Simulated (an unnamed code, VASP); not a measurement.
## One calculation of Re3Hg, two programs

```
CELL_PARAMETERS angstrom
4.05347 0.00000 0.00000
0.00000 4.05347 0.00000
0.00000 0.00000 4.05347
ATOMIC_POSITIONS crystal
Re 0.00000 0.50000 0.50000
Re 0.50000 0.00000 0.50000
Re 0.50000 0.50000 0.00000
Hg 0.00000 0.00000 0.00000
```

Alike in both runs: task relaxation of cell and atoms; functional PBE; k mesh 4 × 4 × 4; occupations gaussian, width 0.1 eV; no spin polarisation.

|  | VASP | unnamed code |
| --- | --- | --- |
| version | VASP 6.6.1 | unnamed code |
| potentials or method | VASP PAW PBE potentials, release 64 (Re, Hg), cutoff 600 eV | scalar-relativistic, plane waves, PAW |
| valence electrons in the cell | 33 | 65 |

```tsv
	VASP	unnamed code	unnamed code less VASP
gap on the k mesh at the Fermi level, each at its own relaxed structure (eV)	none	none	-
relaxed volume (Å³/atom)	15.89	15.82	-0.075
relaxed cell length with the largest relative difference (Å)	3.991	3.985	-0.0063
```

A gap of «none» marks a metal or a gap that the smearing closes. VASP's potentials hold 33 valence electrons a cell and the unnamed code's 65, so a difference there can come from the potentials and not from the codes.

The k mesh is coarse, so the values compare programs but aren't converged. Neither program's run includes spin-orbit coupling. Noted on VASP's run: too few bands were computed for a metal, which may touch its energy and stress.

Time and hardware:

- unnamed code: 4.6 s of wall time on 1 thread of an Intel Xeon 6975P-C (Granite Rapids), started by `dft run input.yaml --threads 1 --pin off --max-ram 2560MiB --backend cpu --events-out ev --progress --plain --runs-dir out`.

Each run was timed once on a host shared with other jobs, which can slow it. The unnamed code's time covers its whole relaxation, of 5 steps. The unnamed code was a development build. These times show the scale of the cost.

A closer look at the VASP input:

There is a warning in the output of the VASP run above:

```
Your highest band is occupied at some k-points! Unless you are
performing a calculation for an insulator or semiconductor, without
unoccupied bands, you have included TOO FEW BANDS!! Please increase
the parameter NBANDS in file INCAR to ensure that the highest band
is unoccupied at all k-points. It is always recommended to include
a few unoccupied bands to accelerate the convergence of
molecular-dynamics runs (even for insulators or semiconductors),
since the presence of unoccupied bands improves wavefunction
prediction and helps to suppress 'band-crossings'.
```

With 20 bands the highest one wasn't always empty. A run without an empty band can't tell whether further states should be occupied, and if they should, its results are off.

So the calculation was run again with this line in the INCAR, all else as before:

```
NBANDS = 28
```

The warning no longer appears.

|  | first run | second run |
| --- | --- | --- |
| relaxed volume per atom (Å³) | 15.89 | 15.90 |
| relaxed length of the first cell vector (Å) | 3.991 | 3.991 |

Here the values hardly move, which could only be known by checking.

Both runs used VASP 6.6.1, the later one in a build with local bug fixes.
